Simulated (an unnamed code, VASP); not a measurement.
# Ca2Si: VASP beside the unnamed code, part 2 of 3

Wanted: the spread between two codes on one cell, functional and k mesh. The cell is taken from a series of runs on this material, whose earlier steps may have relaxed, scaled, displaced or heated it; both programs get it as it stands.

VASP 6.6.1 and the unnamed code.

So far: Starting point; the unnamed code: zone-centre phonons, LDA.

## 3. VASP: zone-centre phonons, LDA

Level of this step: LDA; plane waves and PAW (Ca_sv, Si) (VASP).

The same cell, functional (in two slightly different forms) and mesh now go to VASP, with its own data sets.

Lines of VASP's logs that name or quote its potential files are left out.

INCAR

```
SYSTEM = Ca2Si
PREC = Accurate
ENCUT = 500
EDIFF = 1E-08
NELM = 120
ISMEAR = 0
SIGMA = 0.01
LREAL = .FALSE.
ALGO = Normal
GGA = CA
NBANDS = 18
LORBIT = 11
LWAVE = .FALSE.
LCHARG = .FALSE.
ISIF = 2
IBRION = 8
LEPSILON = .TRUE.
LASPH = .TRUE.
GGA_COMPAT = .FALSE.
EFERMI = MIDGAP
KPAR = 2
```

POSCAR

```
Ca2Si
1.0
    0.0000000000      3.4658569900      3.4658569900
    3.4658569900      0.0000000000      3.4658569900
    3.4658569900      3.4658569900      0.0000000000
Ca Si
2 1
Direct
    0.7500000000      0.7500000000      0.7500000000
    0.2500000000      0.2500000000      0.2500000000
    0.0000000000      0.0000000000      0.0000000000
```

KPOINTS

```
Automatic mesh
0
Gamma
8 8 8
0 0 0
```

PAW data sets: Ca_sv and Si (LDA family, release 64).

Started as:

```console
mpirun -np 2 vasp_std
```

Output:

```text
[banner, memory and clock lines left out]
running    2 mpi-ranks, on    1 nodes
 distrk:  each k-point on    1 cores,    2 groups
 distr:  one band on    1 cores,    1 groups

 POSCAR found type information on POSCAR CaSi
 POSCAR found :  2 types and       3 ions
 LDA part: xc-table for (Slater(with rela. corr.)+CA(PZ))
 , standard interpolation
 POSCAR, INCAR and KPOINTS ok, starting setup
 FFT: planning ... GRIDC
 FFT: planning ... GRID_SOFT
 FFT: planning ... GRID
 WAVECAR not read
 entering main loop
       N       E                     dE             d eps       ncg     rms          rms(c)
DAV:   1     0.190223570351E+03    0.19022E+03   -0.11409E+04  1044   0.116E+03
DAV:   2    -0.372609629149E+00   -0.19060E+03   -0.18814E+03  1084   0.341E+02
DAV:   3    -0.121529522203E+02   -0.11780E+02   -0.11591E+02  1978   0.627E+01
DAV:   4    -0.126110448374E+02   -0.45809E+00   -0.45758E+00  1454   0.127E+01
DAV:   5    -0.126318817633E+02   -0.20837E-01   -0.20834E-01  1724   0.187E+00    0.569E+00
DAV:   6    -0.119329902606E+02    0.69889E+00   -0.19062E+00  1168   0.376E+00    0.315E+00
DAV:   7    -0.118324930194E+02    0.10050E+00   -0.50164E-01  1566   0.259E+00    0.105E+00
DAV:   8    -0.118236585497E+02    0.88345E-02   -0.65797E-02  1372   0.144E+00    0.203E-01
DAV:   9    -0.118225307142E+02    0.11278E-02   -0.56358E-03  1514   0.372E-01    0.131E-01
DAV:  10    -0.118225187472E+02    0.11967E-04   -0.81201E-04  1548   0.220E-01    0.331E-02
DAV:  11    -0.118225223042E+02   -0.35570E-05   -0.10622E-04  1564   0.509E-02    0.227E-02
DAV:  12    -0.118225087345E+02    0.13570E-04   -0.71150E-05  1504   0.532E-02    0.255E-03
DAV:  13    -0.118225091709E+02   -0.43641E-06   -0.45923E-06  1682   0.113E-02    0.222E-03
DAV:  14    -0.118225092140E+02   -0.43044E-07   -0.14602E-07  1540   0.268E-03    0.102E-03
DAV:  15    -0.118225092008E+02    0.13151E-07   -0.36268E-08  1124   0.148E-03    0.500E-04
DAV:  16    -0.118225091984E+02    0.24115E-08   -0.65231E-09   800   0.570E-04
   1 F= -.11822509E+02 E0= -.11822509E+02  d E =-.303508-131
 Linear response reoptimize wavefunctions to high precision
DAV:   1    -0.118225091986E+02   -0.24147E-09   -0.30884E-09  1208   0.322E-04
DAV:   2    -0.118225091987E+02   -0.63665E-11   -0.24934E-10   750   0.102E-04
 Linear response G [H, r] |phi>, progress :
  Direction:   1
       N       E                     dE             d eps       ncg     rms
RMM:   1    -0.668730080835E+02   -0.66873E+02    0.14040E+03  1526   0.229E+02
RMM:   2    -0.815163242330E+02   -0.14643E+02   -0.71295E+01  2025   0.351E+01
RMM:   3    -0.829922416401E+02   -0.14759E+01   -0.12429E+01  2491   0.116E+01
RMM:   4    -0.832567514087E+02   -0.26451E+00   -0.29508E+00  2664   0.420E+00
RMM:   5    -0.832928674951E+02   -0.36116E-01   -0.59140E-01  2634   0.188E+00
RMM:   6    -0.833065512354E+02   -0.13684E-01   -0.20718E-01  2703   0.998E-01
RMM:   7    -0.833099562103E+02   -0.34050E-02   -0.57868E-02  2711   0.524E-01
RMM:   8    -0.833113527685E+02   -0.13966E-02   -0.15164E-02  2689   0.295E-01
RMM:   9    -0.833119758490E+02   -0.62308E-03   -0.99759E-03  2662   0.173E-01
RMM:  10    -0.833122590015E+02   -0.28315E-03   -0.48831E-03  2656   0.110E-01
RMM:  11    -0.833123915565E+02   -0.13256E-03   -0.10393E-03  2605   0.731E-02
RMM:  12    -0.833124367997E+02   -0.45243E-04   -0.11370E-03  2536   0.524E-02
RMM:  13    -0.833124845032E+02   -0.47703E-04   -0.13992E-03  2491   0.402E-02
RMM:  14    -0.833125288568E+02   -0.44354E-04   -0.97191E-04  2451   0.328E-02
RMM:  15    -0.833125647600E+02   -0.35903E-04   -0.17495E-03  2395   0.277E-02
RMM:  16    -0.833125740555E+02   -0.92956E-05   -0.10160E-03  2353   0.245E-02
RMM:  17    -0.833125784475E+02   -0.43920E-05   -0.15960E-03  2332   0.224E-02
RMM:  18    -0.833125858821E+02   -0.74346E-05   -0.71861E-04  2318   0.210E-02
RMM:  19    -0.833125808736E+02    0.50085E-05   -0.11962E-03  2305   0.200E-02
RMM:  20    -0.833125857693E+02   -0.48958E-05   -0.80090E-04  2329   0.193E-02
RMM:  21    -0.833125886763E+02   -0.29069E-05   -0.10854E-03  2301   0.188E-02
RMM:  22    -0.833125879044E+02    0.77182E-06   -0.75384E-04  2303   0.184E-02
 Linear response G [H, r] |phi>, progress :
  Direction:   2
       N       E                     dE             d eps       ncg     rms
RMM:   1    -0.688762808593E+02   -0.68876E+02    0.13170E+03  1526   0.223E+02
RMM:   2    -0.793116512773E+02   -0.10435E+02   -0.67201E+01  2045   0.340E+01
RMM:   3    -0.806975444726E+02   -0.13859E+01   -0.12407E+01  2475   0.115E+01
RMM:   4    -0.809762669018E+02   -0.27872E+00   -0.35107E+00  2642   0.438E+00
RMM:   5    -0.809995185351E+02   -0.23252E-01   -0.65797E-01  2626   0.199E+00
RMM:   6    -0.810138793400E+02   -0.14361E-01   -0.23983E-01  2673   0.107E+00
RMM:   7    -0.810172935559E+02   -0.34142E-02   -0.69224E-02  2663   0.585E-01
RMM:   8    -0.810185042323E+02   -0.12107E-02   -0.19480E-02  2650   0.330E-01
[...]
RMM:   2    -0.428185812486E+01   -0.18898E+01   -0.27348E-01  4366   0.210E+00    0.260E+00
RMM:   3    -0.381544502288E+01    0.46641E+00   -0.74427E-01  4084   0.328E+00    0.115E+00
RMM:   4    -0.386964205093E+01   -0.54197E-01   -0.44219E-01  4445   0.255E+00    0.403E-01
RMM:   5    -0.393127962068E+01   -0.61638E-01   -0.58511E-02  4713   0.959E-01    0.108E-01
[...]
RMM:   4    -0.386965285947E+01   -0.54225E-01   -0.44234E-01  4442   0.255E+00    0.403E-01
RMM:   5    -0.393127774909E+01   -0.61625E-01   -0.58513E-02  4702   0.959E-01    0.108E-01
RMM:   6    -0.393741309122E+01   -0.61353E-02   -0.21149E-02  4964   0.401E-01    0.512E-02
RMM:   7    -0.394056740434E+01   -0.31543E-02   -0.87962E-03  4787   0.227E-01    0.144E-02
RMM:   8    -0.394106189660E+01   -0.49449E-03   -0.26004E-03  5151   0.113E-01    0.153E-02
RMM:   9    -0.394146665718E+01   -0.40476E-03   -0.10499E-03  5326   0.585E-02    0.652E-03
RMM:  10    -0.394149240203E+01   -0.25745E-04   -0.40932E-04  5316   0.313E-02    0.431E-03
RMM:  11    -0.394144170208E+01    0.50700E-04   -0.34931E-04  5021   0.189E-02    0.142E-03
RMM:  12    -0.394144340806E+01   -0.17060E-05   -0.65668E-05  5393   0.108E-02    0.152E-03
RMM:  13    -0.394144671290E+01   -0.33048E-05   -0.38852E-05  4866   0.705E-03    0.313E-04
RMM:  14    -0.394142465350E+01    0.22059E-04    0.20724E-05  5047   0.476E-03    0.344E-04
RMM:  15    -0.394142688756E+01   -0.22341E-05    0.26817E-05  5123   0.322E-03    0.121E-04
RMM:  16    -0.394142588188E+01    0.10057E-05    0.48727E-05  5235   0.245E-03    0.130E-04
RMM:  17    -0.394142618967E+01   -0.30779E-06    0.41279E-05  5141   0.206E-03    0.720E-05
RMM:  18    -0.394142821447E+01   -0.20248E-05    0.40969E-05  4827   0.184E-03    0.699E-05
RMM:  19    -0.394142970267E+01   -0.14882E-05    0.22887E-05  4608   0.172E-03    0.382E-05
RMM:  20    -0.394142965619E+01    0.46483E-07    0.26668E-05  4406   0.165E-03    0.234E-05
RMM:  21    -0.394143211213E+01   -0.24559E-05    0.45277E-06  4232   0.161E-03    0.221E-05
RMM:  22    -0.394143030575E+01    0.18064E-05    0.22439E-05  4151   0.159E-03    0.173E-05
RMM:  23    -0.394143120993E+01   -0.90419E-06    0.15038E-05  4039   0.158E-03    0.159E-05
RMM:  24    -0.394143114719E+01    0.62746E-07    0.14734E-05  4039   0.157E-03    0.960E-06
 change of polarisation eV/A/(eV/A) component  3 :     0.443     2.708     7.366
 dielectric tensor                  component  3 :     0.962     5.885    17.007
 Linear response DOF=           2
 Linear response progress:
  Degree of freedom:   1/  2
       N       E                     dE             d eps       ncg     rms          rms(c)
RMM:   1    -0.456754238726E+00   -0.45675E+00    0.22943E+00  3588   0.136E+01
RMM:   2    -0.404757286450E+00    0.51997E-01   -0.16429E-01  5654   0.283E+00    0.159E-01
RMM:   3    -0.405586562852E+00   -0.82928E-03   -0.20845E-02  6676   0.774E-01    0.120E-01
RMM:   4    -0.406223899910E+00   -0.63734E-03   -0.33757E-03  8041   0.298E-01    0.723E-02
RMM:   5    -0.406063162993E+00    0.16074E-03   -0.73177E-04  7800   0.132E-01    0.587E-03
RMM:   6    -0.406088981210E+00   -0.25818E-04   -0.20464E-04  8091   0.611E-02    0.106E-02
RMM:   7    -0.406026865653E+00    0.62116E-04   -0.53533E-05  8105   0.305E-02    0.265E-03
RMM:   8    -0.406026113973E+00    0.75168E-06   -0.27174E-05  8208   0.169E-02    0.227E-03
RMM:   9    -0.406018039593E+00    0.80744E-05   -0.11777E-05  8304   0.102E-02    0.937E-04
RMM:  10    -0.406012711391E+00    0.53282E-05   -0.85120E-06  8352   0.659E-03    0.332E-04
RMM:  11    -0.406012431146E+00    0.28024E-06   -0.66453E-06  8432   0.475E-03    0.311E-04
RMM:  12    -0.406011957898E+00    0.47325E-06   -0.50954E-06  8581   0.379E-03    0.265E-04
RMM:  13    -0.406013426800E+00   -0.14689E-05   -0.36020E-06  7879   0.324E-03    0.466E-04
RMM:  14    -0.406011141949E+00    0.22849E-05   -0.31341E-06  7532   0.293E-03    0.118E-04
[...]
RMM:  23    -0.406011416942E+00   -0.68451E-07   -0.53058E-07  8160   0.123E-03    0.428E-05
RMM:  24    -0.406011428448E+00   -0.11505E-07   -0.50046E-07  8718   0.115E-03    0.522E-05
RMM:  25    -0.406011496938E+00   -0.68491E-07   -0.38411E-07  8571   0.109E-03    0.581E-05
RMM:  26    -0.406011433152E+00    0.63786E-07   -0.33778E-07  8322   0.104E-03    0.822E-05
RMM:  27    -0.406011441304E+00   -0.81520E-08   -0.26395E-07  8871   0.979E-04    0.894E-05
RMM:  28    -0.406011455040E+00   -0.13736E-07   -0.25443E-07  8643   0.933E-04    0.947E-05
RMM:  29    -0.406011459167E+00   -0.41264E-08   -0.19116E-07  8573   0.891E-04    0.995E-05
RMM:  30    -0.406011464184E+00   -0.50173E-08   -0.17741E-07  8478   0.854E-04    0.104E-04
 first order change of Fermi-energy   0.87792E-01
 force on displaced ion       1 direction 1 :  -4.156  -0.000  -0.000
 Born effective charge ion    1 direction 1 :   2.024   0.000   0.000
 Linear response progress:
  Degree of freedom:   2/  2
       N       E                     dE             d eps       ncg     rms          rms(c)
RMM:   1    -0.246110371457E-01   -0.24611E-01   -0.10552E-02  4491   0.662E-01
RMM:   2    -0.215723796646E-01    0.30387E-02   -0.29266E-03  4128   0.210E-01    0.761E-02
RMM:   3    -0.216191797964E-01   -0.46800E-04   -0.74272E-04  3728   0.111E-01    0.346E-02
RMM:   4    -0.218987780145E-01   -0.27960E-03   -0.35864E-04  4054   0.716E-02    0.118E-02
RMM:   5    -0.218829765830E-01    0.15801E-04   -0.62865E-05  4257   0.280E-02    0.380E-03
RMM:   6    -0.219151315998E-01   -0.32155E-04   -0.19346E-05  4389   0.124E-02    0.171E-03
RMM:   7    -0.219104643966E-01    0.46672E-05   -0.45909E-06  4928   0.611E-03    0.854E-04
RMM:   8    -0.219099122654E-01    0.55213E-06   -0.73765E-06  5192   0.281E-03    0.319E-04
RMM:   9    -0.219113863631E-01   -0.14741E-05    0.37034E-06  5014   0.151E-03    0.124E-04
RMM:  10    -0.219117733987E-01   -0.38704E-06    0.13345E-06  5211   0.812E-04    0.433E-05
RMM:  11    -0.219115660483E-01    0.20735E-06    0.18885E-06  5407   0.489E-04    0.340E-05
RMM:  12    -0.219115243667E-01    0.41682E-07   -0.77659E-07  5250   0.328E-04    0.592E-06
RMM:  13    -0.219115096693E-01    0.14697E-07    0.41760E-07  5394   0.249E-04    0.847E-06
RMM:  14    -0.219114921559E-01    0.17513E-07   -0.28095E-07  5126   0.209E-04    0.195E-06
RMM:  15    -0.219114793480E-01    0.12808E-07    0.12482E-07  5285   0.187E-04    0.188E-06
RMM:  16    -0.219114791909E-01    0.15710E-09   -0.16233E-07  4894   0.174E-04    0.102E-06
RMM:  17    -0.219114782274E-01    0.96349E-09    0.89400E-08  4693   0.169E-04    0.131E-06
 first order change of Fermi-energy   0.26131E-03
 force on displaced ion       3 direction 1 :  -4.440   0.000   0.000
 Born effective charge ion    3 direction 1 :  -4.083   0.000   0.000
 Born effective charges drift removed
 Linear response finished
```

## Rerun: too coarse a k mesh for the dielectric tensor

The dielectric tensor of VASP's phonon run in step 3 comes from a 8×8×8 mesh. It converges far more slowly with the k mesh than the energy does, because the transitions with the least energy weigh most and often lie in a small part of the zone. VASP doesn't warn of that, so only denser meshes can show it.

The rerun has a denser mesh (without the modes, to save time). Changes to INCAR:

```diff
-IBRION = 8
-KPAR = 2
+KPAR = 1
```

KPOINTS:

```
Automatic mesh
0
Gamma
32 32 32
0 0 0
```

VASP rounds the bands to 32 for these ranks. The runs side by side:

| run | k mesh | ε∞ xx |
| --- | --- | --- |
| first run | 8×8×8 | 17.007 |
| the same again | 8×8×8 | 17.007 |
| test | 12×12×12 | 15.181 |
| test | 16×16×16 | 14.737 |
| test | 24×24×24 | 14.587 |
| rerun | 32×32×32 | 14.568 |

The last step of the series changes these results by at most 0.019 in ε∞, which is about how well the rerun is converged in this setting. The first run was on 2 MPI ranks of Intel Xeon Platinum 8488C (Sapphire Rapids), shared host. The new runs used another build of VASP 6.6.1, on 32 MPI ranks of AMD EPYC (Zen 3) in a virtual machine, shared host.

ε∞ xx goes from 17.007 to 14.568 (-14.3 %). These values supersede the first ones. Other numbers and conclusions above still rest on the first settings, and may be off too.

[end of part 2 of 3]

[Lines on the potential files, build, host, timing and source positions are cut from VASP's logs without a mark.]

[Logs are printed without paths, hosts, clocks, repeated set-up lines and the standing remarks that a program may print on its own settings, such as how far it seeks lower states.]

[Hosts, paths, dates, database ids (printed as entryN), source tags and the programs' standing remarks are cut or masked in the printed files.]
